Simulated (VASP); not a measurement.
# BP (F-43m) in VASP: further runs

The runs below take BP through dielectric tensor, with r2SCAN.

Everything below comes from runs of VASP 6.6.1. Logs are shortened: lines on timing, memory, paths and dates and some standing lists are left out, and cuts for length are marked.

### 1 The cell of the first run

Symmetry: F-43m, No. 216, cubic system. The conventional cell has a = 4.582 Å, b = 4.582 Å, c = 4.582 Å, α = 90.00°, β = 90.00°, γ = 90.00°. B (site symmetry -43m) has 4 P at 1.98 Å within 2.6 Å. Within 2.6 Å of P (site symmetry -43m) lie 4 B at 1.98 Å.

### 2 Dielectric tensor, r2SCAN (strain +1.0%)

File INCAR:

```
SYSTEM = BP
PREC = Accurate ; ENCUT = 520
EDIFF = 1E-8 ; ISMEAR = 0
SIGMA = 0.01 ; LREAL = .FALSE.
LASPH = .TRUE. ; NELM = 100
ALGO = Normal ; ISIF = 2
LWAVE = .FALSE. ; LCHARG = .FALSE.
METAGGA = R2SCAN ; LMIXTAU = .TRUE.
LCALCEPS = .TRUE.
```

File KPOINTS:

```
Automatic mesh
0
G
  8 8 8
  0 0 0
```

File POSCAR:

```
BP
1.0
    0.0000000000      2.2909988256      2.2909988256
    2.2909988256      0.0000000000      2.2909988256
    2.2909988256      2.2909988256      0.0000000000
B P
1 1
Direct
    0.0000000000      0.0000000000      0.0000000000
    0.2500000000      0.2500000000      0.2500000000
```

Potentials or basis: VASP PAW PBE potentials, release 64 (B, P).

Command:

```bash
$ cat potpaw_PBE.64/B/POTCAR potpaw_PBE.64/P/POTCAR > POTCAR
$ mpirun -np 1 vasp_std > vasp.out
```

OUTCAR:

```text
SYSTEM = BP
   PREC = Accurate
   ENCUT = 520
   EDIFF = 1E-8
   ISMEAR = 0
   LREAL = .FALSE.
   LASPH = .TRUE.
   NELM = 100
   ISIF = 2
   METAGGA = R2SCAN

 ion  position               nearest neighbor table
   1  0.000  0.000  0.000-   2 1.98   2 1.98   2 1.98   2 1.98
   2  0.250  0.250  0.250-   1 1.98   1 1.98   1 1.98   1 1.98

  LATTYP: Found a face centered cubic cell.
 ALAT       =     4.5819976512

  Lattice vectors:

 A1 = (   0.0000000000,   2.2909988256,   2.2909988256)
 A2 = (   2.2909988256,   0.0000000000,   2.2909988256)
 A3 = (   2.2909988256,   2.2909988256,   0.0000000000)

Analysis of symmetry for initial positions (statically):
=====================================================================
 Subroutine PRICEL returns:
 Original cell was already a primitive cell.

 Routine SETGRP: Setting up the symmetry group for a
 face centered cubic supercell.

 Subroutine GETGRP returns: Found 24 space group operations
 (whereof 24 operations were pure point group operations)
 out of a pool of 48 trial point group operations.

The static configuration has the point symmetry T_d .

Analysis of symmetry for dynamics (positions and initial velocities):
=====================================================================
 Subroutine PRICEL returns:
 Original cell was already a primitive cell.

 Routine SETGRP: Setting up the symmetry group for a
 face centered cubic supercell.

 Subroutine GETGRP returns: Found 24 space group operations
 (whereof 24 operations were pure point group operations)
 out of a pool of 48 trial point group operations.

The dynamic configuration has the point symmetry T_d .

 Subroutine INISYM returns: Found 24 space group operations
 (whereof 24 operations are pure point group operations),
 and found     1 'primitive' translations

----------------------------------------------------------------------------------------

                                     Primitive cell

  volume of cell :      24.0494

  direct lattice vectors                    reciprocal lattice vectors
     0.000000000  2.290998826  2.290998826    -0.218245420  0.218245420  0.218245420
     2.290998826  0.000000000  2.290998826     0.218245420 -0.218245420  0.218245420
     2.290998826  2.290998826  0.000000000     0.218245420  0.218245420 -0.218245420

  length of vectors
[... 129 lines left out ...]
  energy without entropy =      -17.29712030  energy(sigma->0) =      -17.29712030

 E-fermi :   7.1002     XC(G=0): -11.3698

 val. band max:        7.0482126488   @ k =   0.0000   0.0000   0.0000
 cond. band min:   10000.0000000000   @ k =   0.0000   0.0000   0.0000
 fundamental gap:   9992.9517873512
 Fermi energy:         7.1001943783

 k-point     1 :       0.0000    0.0000    0.0000
  band No.  band energies     occupation
      1      -8.9462      2.00000
      2       7.0477      2.00000
      3       7.0479      2.00000
      4       7.0482      2.00000
      5   10000.0000      0.00000
      6   10000.0000      0.00000
      7   10000.0000      0.00000
      8   10000.0000      0.00000
[... 243 lines left out ...]
 k-point    24 :      -0.3750    0.2500    0.1250
  band No.  band energies     occupation
      1      -4.8840      2.00000
      2      -1.6771      2.00000
      3       2.3805      2.00000
      4       3.8563      2.00000
      5   10000.0000      0.00000
      6   10000.0000      0.00000
      7   10000.0000      0.00000
      8   10000.0000      0.00000

 [... further k-points ...]

------------------------ aborting loop because EDIFF is reached ----------------------------------------

            Ionic dipole moment: p[ion]=(     5.72750     5.72750     5.72750 ) |e| Angst

 Total electronic dipole moment: p[elc]=(     0.00138     0.00138     0.01154 ) |e| Angst

 MACROSCOPIC STATIC DIELECTRIC TENSOR (including local field effects)
 ------------------------------------------------------
           8.650764     0.000000     0.000000
          -0.000000     8.650764     0.000000
          -0.000000    -0.000000     8.650764
 ------------------------------------------------------

 PIEZOELECTRIC TENSOR (including local field effects) (e Angst)
          XX          YY          ZZ          XY          YZ          ZX
  --------------------------------------------------------------------------------
  x     0.00000    -0.00000    -0.00000     0.00000     0.02766    -0.00000
  y    -0.00000     0.00000    -0.00000    -0.00000     0.00000     0.02766
  z    -0.00000    -0.00000    -0.00000     0.02766     0.00000    -0.00000

 PIEZOELECTRIC TENSOR (including local field effects) (C/m^2)
          XX          YY          ZZ          XY          YZ          ZX
  --------------------------------------------------------------------------------
  x     0.00000    -0.00000    -0.00000     0.00000     0.01843    -0.00000
  y    -0.00000     0.00000    -0.00000    -0.00000     0.00000     0.01843
  z    -0.00000    -0.00000    -0.00000     0.01843     0.00000    -0.00000

 BORN EFFECTIVE CHARGES (including local field effects) (in |e|, cummulative output)
 ---------------------------------------------------------------------------------
 ion    1
    1    -0.34329    -0.00000    -0.00000
    2     0.00000    -0.34329    -0.00000
    3     0.00000     0.00000    -0.34329
 ion    2
    1     0.34329     0.00000     0.00000
    2     0.00000     0.34329     0.00000
    3     0.00000     0.00000     0.34329

  FORCE on cell =-STRESS in cart. coord.  units (eV):
  Direction    XX          YY          ZZ          XY          YZ          ZX
  --------------------------------------------------------------------------------------
  -------------------------------------------------------------------------------------
  Total       -0.7885647     -0.7885647     -0.7885647      0.0000000      0.0000000     -0.0000000
  in kB      -52.5343470    -52.5343470    -52.5343470      0.0000000      0.0000000     -0.0000000
  external PRESSURE =     -52.5343470 kB  Pullay stress =       0.0000000 kB

 VOLUME and BASIS-vectors are now :
 -----------------------------------------------------------------------------
  energy-cutoff  :      520.00
  volume of cell :       24.05
      direct lattice vectors                 reciprocal lattice vectors
     0.000000000  2.290998826  2.290998826    -0.218245420  0.218245420  0.218245420
     2.290998826  0.000000000  2.290998826     0.218245420 -0.218245420  0.218245420
     2.290998826  2.290998826  0.000000000     0.218245420  0.218245420 -0.218245420

 POSITION                                       TOTAL-FORCE (eV/Angst)
 -----------------------------------------------------------------------------------
      0.00000      0.00000      0.00000         0.000000      0.000000      0.000000
      1.14550      1.14550      1.14550        -0.000000     -0.000000     -0.000000
 -----------------------------------------------------------------------------------
    total drift:                                0.000000      0.000000      0.000000

  FREE ENERGIE OF THE ION-ELECTRON SYSTEM (eV)
  ---------------------------------------------------
  free  energy   TOTEN  =       -17.2971202982 eV

  energy  without entropy=      -17.2971202982  energy(sigma->0) =      -17.29712030
```

Run time: 8.5 min. Hardware: 1 thread of Intel Xeon Platinum 8488C (Sapphire Rapids), shared host; peak memory 0.26 GiB.

Results:

```
Band gap on the k mesh                  : 1.51 eV (least direct gap 3.60 eV)
Electronic dielectric tensor (diagonal) : 8.65
Born charges (mean of the diagonal)     : B -0.34; P +0.34 e
```

Levels at points of the mesh, in eV from the valence-band top:
| k point | band 2 | band 3 | band 4 | band 5 | band 6 | band 7 |
| --- | --- | --- | --- | --- | --- | --- |
| (0.00, 0.00, 0.00) | 0.00 | 0.00 | 0.00 | 3.60 | 3.60 | 3.60 |
| (0.50, 0.00, 0.00) | -9.29 | -1.83 | -1.83 | 3.96 | 5.01 | 5.01 |
| (0.50, 0.50, 0.00) | -8.97 | -4.24 | -4.24 | 1.60 | 1.93 | 12.78 |

Electronic dielectric tensor:
```
8.65 0.00 0.00
0.00 8.65 0.00
0.00 0.00 8.65
```

Born effective charge tensors (e):
atom 1, B
```
-0.34  0.00  0.00
 0.00 -0.34  0.00
 0.00  0.00 -0.34
```
atom 2, P
```
0.34 0.00 0.00
0.00 0.34 0.00
0.00 0.00 0.34
```

Dipole moments of the cell (e·Å, modulo the quantum; the electronic one includes what the last applied field induces): ionic 5.728, 5.728, 5.728; electronic 0.001, 0.001, 0.012

Caveat: the cell differs from its parent crystal (strain +1.0%); the PAW data sets were made with another functional, which shifts forces and pressure a little. A k mesh can miss the band edges.

### 3 Dielectric tensor, r2SCAN (strain +2.0%)

File INCAR:

```
ALGO = Normal
EDIFF = 1E-8
ENCUT = 520
ISIF = 2
ISMEAR = 0
LASPH = T
LCALCEPS = T
LCHARG = F
LMIXTAU = T
LREAL = F
LWAVE = F
METAGGA = R2SCAN
NELM = 80
PREC = Accurate
SIGMA = 0.01
```

File KPOINTS:

```
k-points
0
Gamma
  8 8 8
```

File POSCAR:

```
BP
1.0
    0.0000000000      2.3136819823      2.3136819823
    2.3136819823      0.0000000000      2.3136819823
    2.3136819823      2.3136819823      0.0000000000
B P
1 1
Direct
    0.0000000000      0.0000000000      0.0000000000
    0.2500000000      0.2500000000      0.2500000000
```

Potentials or basis: VASP PAW PBE potentials, release 64 (B, P).

Command:

```bash
$ cat potpaw_PBE.64/B/POTCAR potpaw_PBE.64/P/POTCAR > POTCAR
$ mpirun -np 1 vasp_std > vasp.out
```

OUTCAR:

```text
EDIFF = 1E-8
   ENCUT = 520
   ISIF = 2
   ISMEAR = 0
   LASPH = T
   LREAL = F
   METAGGA = R2SCAN
   NELM = 80
   PREC = Accurate

 ion  position               nearest neighbor table
   1  0.000  0.000  0.000-   2 2.00   2 2.00   2 2.00   2 2.00
   2  0.250  0.250  0.250-   1 2.00   1 2.00   1 2.00   1 2.00

  LATTYP: Found a face centered cubic cell.
 ALAT       =     4.6273639646

  Lattice vectors:

 A1 = (   0.0000000000,   2.3136819823,   2.3136819823)
 A2 = (   2.3136819823,   0.0000000000,   2.3136819823)
 A3 = (   2.3136819823,   2.3136819823,   0.0000000000)

Analysis of symmetry for initial positions (statically):
=====================================================================
 Subroutine PRICEL returns:
 Original cell was already a primitive cell.

 Routine SETGRP: Setting up the symmetry group for a
 face centered cubic supercell.

 Subroutine GETGRP returns: Found 24 space group operations
 (whereof 24 operations were pure point group operations)
 out of a pool of 48 trial point group operations.

The static configuration has the point symmetry T_d .

Analysis of symmetry for dynamics (positions and initial velocities):
=====================================================================
 Subroutine PRICEL returns:
 Original cell was already a primitive cell.

 Routine SETGRP: Setting up the symmetry group for a
 face centered cubic supercell.

 Subroutine GETGRP returns: Found 24 space group operations
 (whereof 24 operations were pure point group operations)
 out of a pool of 48 trial point group operations.

The dynamic configuration has the point symmetry T_d .

 Subroutine INISYM returns: Found 24 space group operations
 (whereof 24 operations are pure point group operations),
 and found     1 'primitive' translations

[... 407 lines left out ...]
      3       2.1369      2.00000
      4       3.6033      2.00000
      5   10000.0000      0.00000
      6   10000.0000      0.00000
      7   10000.0000      0.00000
      8   10000.0000      0.00000

 [... further k-points ...]

------------------------ aborting loop because EDIFF is reached ----------------------------------------

            Ionic dipole moment: p[ion]=(     5.78420     5.78420     5.78420 ) |e| Angst

 Total electronic dipole moment: p[elc]=(     0.00162     0.00162     0.01212 ) |e| Angst

 MACROSCOPIC STATIC DIELECTRIC TENSOR (including local field effects)
 ------------------------------------------------------
           8.675462     0.000000    -0.000000
           0.000000     8.675462     0.000000
           0.000000     0.000000     8.675462
 ------------------------------------------------------

 PIEZOELECTRIC TENSOR (including local field effects) (e Angst)
          XX          YY          ZZ          XY          YZ          ZX
  --------------------------------------------------------------------------------
  x     0.00000    -0.00000    -0.00000     0.00000    -0.04026     0.00000
  y     0.00000    -0.00000     0.00000     0.00000     0.00000    -0.04026
  z     0.00000     0.00000    -0.00000    -0.04026     0.00000    -0.00000

 PIEZOELECTRIC TENSOR (including local field effects) (C/m^2)
          XX          YY          ZZ          XY          YZ          ZX
  --------------------------------------------------------------------------------
  x     0.00000    -0.00000    -0.00000     0.00000    -0.02604     0.00000
  y     0.00000    -0.00000     0.00000     0.00000     0.00000    -0.02604
  z     0.00000     0.00000    -0.00000    -0.02604     0.00000    -0.00000

 BORN EFFECTIVE CHARGES (including local field effects) (in |e|, cummulative output)
 ---------------------------------------------------------------------------------
 ion    1
    1    -0.24615     0.00000     0.00000
    2    -0.00000    -0.24615     0.00000
    3     0.00000     0.00000    -0.24615
 ion    2
    1     0.24615     0.00000    -0.00000
    2    -0.00000     0.24615    -0.00000
    3     0.00000    -0.00000     0.24615

  FORCE on cell =-STRESS in cart. coord.  units (eV):
  Direction    XX          YY          ZZ          XY          YZ          ZX
  --------------------------------------------------------------------------------------
  -------------------------------------------------------------------------------------
  Total       -1.4596762     -1.4596762     -1.4596762      0.0000000      0.0000000      0.0000000
  in kB      -94.4117643    -94.4117643    -94.4117643      0.0000000      0.0000000      0.0000000
  external PRESSURE =     -94.4117643 kB  Pullay stress =       0.0000000 kB

 VOLUME and BASIS-vectors are now :
 -----------------------------------------------------------------------------
  energy-cutoff  :      520.00
  volume of cell :       24.77
      direct lattice vectors                 reciprocal lattice vectors
     0.000000000  2.313681982  2.313681982    -0.216105759  0.216105759  0.216105759
     2.313681982  0.000000000  2.313681982     0.216105759 -0.216105759  0.216105759
     2.313681982  2.313681982  0.000000000     0.216105759  0.216105759 -0.216105759

 POSITION                                       TOTAL-FORCE (eV/Angst)
 -----------------------------------------------------------------------------------
      0.00000      0.00000      0.00000        -0.000000      0.000000      0.000000
      1.15684      1.15684      1.15684         0.000000     -0.000000     -0.000000
 -----------------------------------------------------------------------------------
    total drift:                                0.000000      0.000000      0.000000

  FREE ENERGIE OF THE ION-ELECTRON SYSTEM (eV)
  ---------------------------------------------------
  free  energy   TOTEN  =       -17.2642464171 eV

  energy  without entropy=      -17.2642464171  energy(sigma->0) =      -17.26424642
```

Run time: 8.5 min. Hardware: 1 thread of Intel Xeon Platinum 8488C (Sapphire Rapids), shared host; peak memory 0.27 GiB.

What came out:

* Band gap on the k mesh: 1.55 eV (least direct gap 3.56 eV)
* Electronic dielectric tensor (diagonal): 8.68
* Born charges (mean of the diagonal): B -0.25; P +0.25 e

Levels at points of the mesh, in eV from the valence-band top:
| k point | band 2 | band 3 | band 4 | band 5 | band 6 | band 7 |
| --- | --- | --- | --- | --- | --- | --- |
| (0.00, 0.00, 0.00) | 0.00 | 0.00 | 0.00 | 3.56 | 3.56 | 3.56 |
| (0.50, 0.00, 0.00) | -9.08 | -1.79 | -1.79 | 3.78 | 4.99 | 4.99 |
| (0.50, 0.50, 0.00) | -8.82 | -4.12 | -4.12 | 1.65 | 1.96 | 12.49 |

Electronic dielectric tensor:
```
8.68 0.00 0.00
0.00 8.68 0.00
0.00 0.00 8.68
```

Born effective charge tensors (e):
atom 1, B
```
-0.25  0.00  0.00
 0.00 -0.25  0.00
 0.00  0.00 -0.25
```
atom 2, P
```
0.25 0.00 0.00
0.00 0.25 0.00
0.00 0.00 0.25
```

Dipole moments of the cell (e·Å, modulo the quantum; the electronic one includes what the last applied field induces): ionic 5.784, 5.784, 5.784; electronic 0.002, 0.002, 0.012

Caveat: the cell differs from its parent crystal (strain +2.0%); the PAW data sets were made with another functional, which shifts forces and pressure a little. A k mesh can miss the band edges.

[end of part 1 of 2]

Where the log of VASP gives a gap of about 10000 eV, its empty bands hold a placeholder energy. The results here don't use that gap.

A second look at the settings:

The output of some of the VASP runs behind these results holds a warning:

```
One or more components of EFIELD_PEAD are too large for comfort. In
all probability, you are too near to the onset of Zener tunneling.
Possible SOLUTIONS:
) Choose a smaller electric field.
) Use a less dense grid of k-points.
```

The finite field is too strong for this gap and k mesh. Near the onset of Zener tunnelling the polarised state is no longer stable, and the response needn't be linear. A weaker field also needs a tight EDIFF, as the signal shrinks with it.

The runs in the next table were repeated with the change shown and all else as before. The warning no longer appears. No other runs are compared here.

| run | change | quantity | first run | second run |
| --- | --- | --- | --- | --- |
| BP, r2SCAN, 8×8×8 mesh, input cell of 12.02 Å³ per atom | EFIELD_PEAD default → 0.002 0.002 0.002 | largest Born charge in size, mean of the diagonal (e) | 0.34 | 0.33 |
| BP, r2SCAN, 8×8×8 mesh, input cell of 12.39 Å³ per atom | EFIELD_PEAD default → 0.002 0.002 0.002 | largest Born charge in size, mean of the diagonal (e) | 0.25 | 0.23 |

The changes in the table are small in absolute terms, which could only be known by checking.

All runs used VASP 6.6.1, the later ones in a build with local bug fixes. The second runs took 7.0 min each on one core of an Intel Xeon, on a shared host.
